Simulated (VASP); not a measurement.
# TlI (Cmcm) in VASP: G0W0 quasiparticle levels with r2SCAN

Aim: the G0W0 quasiparticle levels of TlI with r2SCAN.

Program: VASP 6.6.1. These are calculated values, not measurements. Logs are shortened: lines on timing, memory, paths and dates and some standing lists are left out, and cuts for length are marked.

**1. The cell of the first run**

It takes space group Cmcm (No. 63, orthorhombic). The conventional cell has a = 4.574 Å, b = 12.842 Å, c = 5.202 Å, α = 90.00°, β = 90.00°, γ = 90.00°. Within 4.6 Å of Tl (site symmetry m2m) lie 7 I at 3.32 to 3.85 Å and 4 Tl at 3.73 to 4.57 Å. I (site symmetry m2m) has 7 Tl at 3.32 to 3.85 Å and 8 I at 4.39 to 4.57 Å within 4.6 Å.

**2. G0W0 quasiparticle levels, r2SCAN**

File POSCAR:

```
TlI
1.0
    2.2872054267     -6.4211153427      0.0000000000
    2.2872054267      6.4211153427      0.0000000000
    0.0000000000      0.0000000000      5.2016205257
Tl I
2 2
Direct
    0.6039908287      0.3960091713      0.2500000000
    0.3960091713      0.6039908287      0.7500000000
    0.8624955818      0.1375044182      0.2500000000
    0.1375044182      0.8624955818      0.7500000000
```

File INCAR.step1:

```
  PREC = Accurate
  ENCUT = 500
  EDIFF = 1E-8
  ISMEAR = 0
  SIGMA = 0.01
  LREAL = False
  LASPH = True
  NELM = 100
  ALGO = Normal
  LWAVE = True
  LCHARG = False
  METAGGA = R2SCAN
  LMIXTAU = True
```

File INCAR.step2:

```
  PREC = Accurate
  ENCUT = 500
  EDIFF = 1E-8
  ISMEAR = 0
  SIGMA = 0.01
  LREAL = False
  LASPH = True
  NELM = 1
  ALGO = Exact
  LWAVE = True
  LCHARG = False
  METAGGA = R2SCAN
  LMIXTAU = True
  NBANDS = 270
  LOPTICS = True
  ISTART = 1
```

File INCAR.step3:

```
  PREC = Accurate
  ENCUT = 500
  EDIFF = 1E-8
  ISMEAR = 0
  SIGMA = 0.01
  LREAL = False
  LASPH = True
  ALGO = EVGW0
  LWAVE = False
  LCHARG = False
  METAGGA = R2SCAN
  LMIXTAU = True
  NELMGW = 1
  NBANDS = 270
  ENCUTGW = 80.0
  NOMEGA = 48
  PRECFOCK = Fast
  ISTART = 1
  NBANDSGW = 30
```

File KPOINTS:

```
regular mesh
0
Gamma
  4 4 4
```

Potentials or basis: VASP PAW PBE potentials, release 64 (Tl_d_GW, I_GW).

Launch:

```bash
> cat potpaw_PBE.64/Tl_d_GW/POTCAR potpaw_PBE.64/I_GW/POTCAR > POTCAR
> cp INCAR.step1 INCAR
> mpirun -np 1 vasp_std > vasp.out
> cp INCAR.step2 INCAR
> mpirun -np 1 vasp_std > vasp.out
> cp INCAR.step3 INCAR
> mpirun -np 1 vasp_std > vasp.out
```

OUTCAR:

```text
PREC = Accurate
   ENCUT = 500
   EDIFF = 1E-8
   ISMEAR = 0
   LREAL = False
   LASPH = True
   METAGGA = R2SCAN
   NELMGW = 1
   ENCUTGW = 80.0
   PRECFOCK = Fast
   ISTART = 1

 ion  position               nearest neighbor table
   1  0.604  0.396  0.250-   3 3.32
   2  0.396  0.604  0.750-   4 3.32
   3  0.862  0.138  0.250-   1 3.32
   4  0.138  0.862  0.750-   2 3.32

  LATTYP: Found a base centered orthorhombic cell.
 ALAT       =     4.5744108534
 B/A-ratio  =     2.8074064829
 C/A-ratio  =     1.1371126671

  Lattice vectors:

 A1 = (   2.2872054267,  -6.4211153427,   0.0000000000)
 A2 = (   2.2872054267,   6.4211153427,   0.0000000000)
 A3 = (   0.0000000000,   0.0000000000,   5.2016205257)

Analysis of symmetry for initial positions (statically):
=====================================================================
 Subroutine PRICEL returns:
 Original cell was already a primitive cell.

 Routine SETGRP: Setting up the symmetry group for a
 base centered orthorhombic supercell.

 Subroutine GETGRP returns: Found  8 space group operations
 (whereof  4 operations were pure point group operations)
 out of a pool of  8 trial point group operations.

The static configuration has the point symmetry C_2h.
 The point group associated with its full space group is D_2h.

Analysis of symmetry for dynamics (positions and initial velocities):
=====================================================================
 Subroutine PRICEL returns:
 Original cell was already a primitive cell.

 Routine SETGRP: Setting up the symmetry group for a
 base centered orthorhombic supercell.

 Subroutine GETGRP returns: Found  8 space group operations
 (whereof  4 operations were pure point group operations)
 out of a pool of  8 trial point group operations.

The dynamic configuration has the point symmetry C_2h.
 The point group associated with its full space group is D_2h.

 Subroutine INISYM returns: Found  8 space group operations
 (whereof  4 operations are pure point group operations),
 and found     1 'primitive' translations

----------------------------------------------------------------------------------------

                                     Primitive cell

  volume of cell :     152.7863

  direct lattice vectors                    reciprocal lattice vectors
     2.287205427 -6.421115343  0.000000000     0.218607386 -0.077868092  0.000000000
     2.287205427  6.421115343  0.000000000     0.218607386  0.077868092  0.000000000
     0.000000000  0.000000000  5.201620526     0.000000000  0.000000000  0.192247780

  length of vectors
     6.816306251  6.816306251  5.201620526     0.232061692  0.232061692  0.192247780

  position of ions in fractional coordinates (direct lattice)
     0.603990829  0.396009171  0.250000000
     0.396009171  0.603990829  0.750000000
     0.862495582  0.137504418  0.250000000
     0.137504418  0.862495582  0.750000000

  ion indices of the primitive-cell ions
   primitive index   ion index
                 1           1
                 2           2
                 3           3
                 4           4

----------------------------------------------------------------------------------------

 KPOINTS: regular mesh

Automatic generation of k-mesh.
 Grid dimensions read from file:
 generate k-points for:    4    4    4

 Generating k-lattice:

  Cartesian coordinates                     Fractional coordinates (reciprocal lattice)
     0.054651847 -0.019467023  0.000000000     0.250000000 -0.000000000  0.000000000
     0.054651847  0.019467023  0.000000000    -0.000000000  0.250000000  0.000000000
     0.000000000  0.000000000  0.048061945     0.000000000  0.000000000  0.250000000

  Length of vectors
     0.058015423  0.058015423  0.048061945

  Shift w.r.t. Gamma in fractional coordinates (k-lattice)
     0.000000000  0.000000000  0.000000000

 Subroutine IBZKPT returns following result:
 ===========================================

 Found     21 irreducible k-points:

 Following reciprocal coordinates:
            Coordinates               Weight
  0.000000  0.000000  0.000000      1.000000
  0.250000  0.000000  0.000000      4.000000
  0.500000  0.000000  0.000000      2.000000
  0.250000  0.250000  0.000000      2.000000
  0.500000  0.250000  0.000000      4.000000
 -0.250000  0.250000  0.000000      2.000000
[... 13 lines left out ...]
 -0.250000  0.250000  0.500000      2.000000
  0.500000  0.500000  0.500000      1.000000
   k-points           NKPTS =     21   k-points in BZ     NKDIM =     64   number of bands    NBANDS=    270
   number of dos      NEDOS =    301   number of ions     NIONS =      4
   total plane-waves  NPLWV = 100000
   dimension x,y,z NGX =    50 NGY =   50 NGZ =   40
   dimension x,y,z NGXF=   100 NGYF=  100 NGZF=   80
   ions per type =               2   2
   NGX,Y,Z   is equivalent  to a cutoff of  12.19, 12.19, 12.78 a.u.
   NGXF,Y,Z  is equivalent  to a cutoff of  24.39, 24.39, 25.57 a.u.
 SYSTEM =  unknown system
   PREC   = accura    normal or accurate (medium, high low for compatibility)
   ISTART =      1    job   : 0-new  1-cont  2-samecut
   ICHARG =      0    charge: 1-file 2-atom 10-const
   ISPIN  =      1    spin polarized calculation?
   LNONCOLLINEAR =      F non collinear calculations
   LSORBIT =      F    spin-orbit coupling
   LASPH  =      T    aspherical Exc in radial PAW
   ENCUT  =  500.0 eV  36.75 Ry    6.06 a.u.  12.43 12.43  9.48*2*pi/ulx,y,z
   NELM   =     60;   NELMIN=  2; NELMDL=  0     # of ELM steps
   EDIFF  = 0.1E-07   stopping-criterion for ELM
   LREAL  =      F    real-space projection
   EDIFFG = 0.1E-06   stopping-criterion for IOM
   NSW    =      0    number of steps for IOM
   IBRION =     -1    ionic relax: 0-MD 1-quasi-New 2-CG
   NFREE  =      0    steps in history (QN), initial steepest desc. (CG)
   ISIF   =      0    stress and relaxation
   ISYM   =      3    0-nonsym 1-usesym 2-fastsym
   POTIM  = 0.5000    time-step for ionic-motion
   TEBEG  =    0.0;   TEEND  =   0.0 temperature during run
   PSTRESS=    0.0 pullay stress
   NELECT =      44.0000    total number of electrons
   NUPDOWN=      -1.0000    fix difference up-down
   EMIN   =  10.00;   EMAX   =-10.00  energy-range for DOS
   EFERMI =   0.00;   METHOD = LEGACY
   ISMEAR =     0;   SIGMA  =   0.01  broadening in eV -4-tet -1-fermi 0-gaus
   EFERMI_NEDOS =   21; number of points for ismear=-14 and -15
   IALGO  =     38    algorithm
   IMIX   =      4    mixing-type and parameters
     AMIX     =   0.40;   BMIX     =  1.00
     AMIX_MAG =   1.60;   BMIX_MAG =  1.00
  volume/ion in A,a.u.               =      38.20       257.76
  Fermi-wavevector in a.u.,A,eV,Ry     =   1.081096  2.042975 15.902064  1.168769
  Thomas-Fermi vector in A             =   2.217104
   LORBIT       =      0    0 simple, 1 ext, 2 COOP (PROOUT), +10 PAW based schemes
   METAGGA = R2SCAN    functional components
   LHFCALC =     T    Hartree Fock is set to
   PRECFOCK=fast      Normal, Fast or Accurate (Low or Medium for compatibility)
   ENCUT4O =  -1.0   cutoff for four orbital integrals eV
   NKREDX  =     1    reduce k-point grid by
   NKREDY  =     1    reduce k-point grid by
   NKREDZ  =     1    reduce k-point grid by
   AEXX    =    1.0000 exact exchange contribution
   HFSCREEN=    0.0000 screening length (either q_TF or 0.3 A-1)
   HFSCREENC=   0.0000 screening length for correlation (either q_TF or 0.3 A-1)
   ENCUTFOCK=  -1.0 apply spherical cutoff to Coloumb kernel
   IVDW    =     0    specifies the selected vdW correction
   LEPSILON=     F    determine dielectric tensor
   LRPA    =     F    only Hartree local field effects (RPA)
   LRPAFORCE           =     F    calculate RPA forces
   ENCUTGW             =  80.0    cutoff for response function in eV
   ENCUTGWSOFT         =  64.0    soft cutoff for Coulomb kernel in GW response function in eV
   ENCUTLF             =  -1.0    cutoff for local field effects
   NELMGW              =     1    number of iterations in solving QP/BSE equation
   NELMHF              =     1    number of iterations in the inner HF iteration
   NKREDLFX            =     1    NKREDLFY  =   1   NKREDLFZ  =   1
 non-spin polarized calculation
 Gauss-broadening in eV      SIGMA  =   0.01
  energy-cutoff  :      500.00
  volume of cell :      152.79
 maximum number of plane-waves:      3937
 NGX is ok and might be reduce to    50
  NGX = 28; NGY = 28; NGZ = 20
   NGX = 25   NGY = 25   NGZ = 19
 maximum number of plane-waves:       262
 NGX is ok and might be reduce to    24

 QP shifts <psi_nk| G(iteration)W_0 |psi_nk>: iteration 1
 for sc-GW calculations column KS-energies equals QP-energies in previous step
 and V_xc(KS)=  KS-energies - (<T + V_ion + V_H > + <T+V_H+V_ion>^1  + <V_x>^1)

 k-point   1 :       0.0000    0.0000    0.0000
  band No.  KS-energies  QP-energies   sigma(KS)   V_xc(KS)     V^pw_x(r,r')   Z            occupation Imag(sigma)

      1    -126.4164    -136.9954     -28.2085     -14.7748     -34.7109       0.7875       2.0000       1.0221
      2    -126.4164    -136.9954     -28.2085     -14.7748     -34.7109       0.7875       2.0000       1.0221
      3     -10.6031     -11.6471     -13.7592     -12.4602     -18.7479       0.8037       2.0000       2.1299
      4     -10.2538     -11.3904     -14.7586     -13.3366     -19.5838       0.7993       2.0000       1.8951
      5      -9.0350     -11.4151     -19.9333     -17.0034     -23.7602       0.8123       2.0000       0.8745
      6      -8.9861     -11.3758     -19.9730     -17.0339     -23.7955       0.8131       2.0000       0.8715
[... 22 lines left out ...]
     29       8.3572       9.2132      -7.5116      -8.5147      -4.1882       0.8534       0.0000      -0.6608
     30       8.9043       9.4579      -6.9595      -7.6118      -3.6021       0.8488       0.0000      -0.6083

 k-point   2 :       0.2500    0.0000    0.0000
  band No.  KS-energies  QP-energies   sigma(KS)   V_xc(KS)     V^pw_x(r,r')   Z            occupation Imag(sigma)

      1    -126.4163    -136.9997     -28.2085     -14.7742     -34.7109       0.7878       2.0000       1.0220
      2    -126.4163    -136.9997     -28.2085     -14.7742     -34.7109       0.7878       2.0000       1.0220
      3     -10.4510     -11.4580     -13.8396     -12.5843     -18.8045       0.8021       2.0000       2.0927
      4     -10.1887     -11.2690     -14.6029     -13.2499     -19.4402       0.7984       2.0000       1.9159
      5      -9.0310     -11.4113     -19.9412     -17.0112     -23.7684       0.8124       2.0000       0.8739
      6      -8.9685     -11.3567     -19.9873     -17.0514     -23.8151       0.8135       2.0000       0.8732
[... 22 lines left out ...]
     29       9.0408       9.5538      -6.8870      -7.4912      -3.5161       0.8489       0.0000      -0.6059
     30       9.3847       9.9583      -6.5330      -7.2058      -3.0895       0.8526       0.0000      -0.6632

 k-point   3 :       0.5000    0.0000    0.0000
  band No.  KS-energies  QP-energies   sigma(KS)   V_xc(KS)     V^pw_x(r,r')   Z            occupation Imag(sigma)
[... 607 lines left out ...]
     29      10.2477      10.9536      -6.9032      -7.7314      -3.3881       0.8524       0.0000      -0.6907
     30      10.2477      10.9536      -6.9032      -7.7314      -3.3881       0.8524       0.0000      -0.6907

 k-point  21 :       0.5000    0.5000    0.5000
  band No.  KS-energies  QP-energies   sigma(KS)   V_xc(KS)     V^pw_x(r,r')   Z            occupation Imag(sigma)

      1    -126.4162    -137.0275     -28.2083     -14.7740     -34.7107       0.7899       2.0000       1.0220
      2    -126.4162    -137.0275     -28.2083     -14.7740     -34.7107       0.7899       2.0000       1.0220
      3     -10.2503     -11.2123     -14.0121     -12.8084     -18.9420       0.7992       2.0000       2.0356
      4     -10.2503     -11.2123     -14.0121     -12.8084     -18.9420       0.7992       2.0000       2.0356
      5      -8.9826     -11.3512     -19.9091     -16.9967     -23.7403       0.8133       2.0000       0.8817
      6      -8.9826     -11.3512     -19.9091     -16.9967     -23.7403       0.8133       2.0000       0.8817
[... 22 lines left out ...]
     29      10.1397      10.7636      -6.8757      -7.6095      -3.3205       0.8503       0.0000      -0.6847
     30      10.1397      10.7636      -6.8757      -7.6095      -3.3205       0.8503       0.0000      -0.6847
```

Run time: 2.3 h. Hardware: 1 thread of AMD EPYC 9R45 (Zen 5), shared host; peak memory 6.5 GiB.

What came out:

* Quasiparticle gap: 3.92 eV
* Least direct quasiparticle gap: 4.08 eV
* Band gap of the starting levels on the mesh: 2.68 eV
* Least direct gap of the starting levels on the mesh: 2.83 eV

Caveat: the k points lie up to 0.36 Å⁻¹ apart; screening cutoff and mesh are small and nothing is extrapolated, so the quasiparticle values aren't converged; spin-orbit coupling is left out, which moves the levels of the heavy elements.

A closer look at the VASP input:

The output of the VASP run above holds a warning:

```
Automatic setting of frequency mesh for GW failed. Frequency mesh
properly not suitable for determining QP energies. Consider
increasing number of kpoints.
```

The frequency grid, with NOMEGA = 48 and OMEGAMAX left to VASP, is too coarse for a Kohn–Sham gap of 2.68 eV. The warning speaks of k-points, but it appears when OMEGAMAX/NOMEGA is more than about half the Kohn–Sham gap, and a denser frequency grid ends it on the same k mesh.

The run was repeated with these lines in the INCAR, and nothing else changed:

```
NOMEGA = 96
OMEGAMAX = 30
```

The warning no longer appears. A third run, with NOMEGA = 192, tests whether that is enough.

|  | first run | second run | third run |
| --- | --- | --- | --- |
| quasiparticle gap (eV) | 3.92 | 3.34 | 3.33 |
| least direct quasiparticle gap (eV) | 4.08 | 3.52 | 3.52 |

The coarse grid made the gap 0.58 eV wider than the second run's. Refining further moves it by only 0.01 eV, so about 3.33 eV is the value to keep from these settings. The k mesh, the bands and the response cutoff are unchanged, so this says nothing about their convergence.

All runs used VASP 6.6.1, the later ones in a build with local bug fixes that don't change this comparison. The second took 145 min on one core of an Intel Xeon 6975P-C, on a shared host.
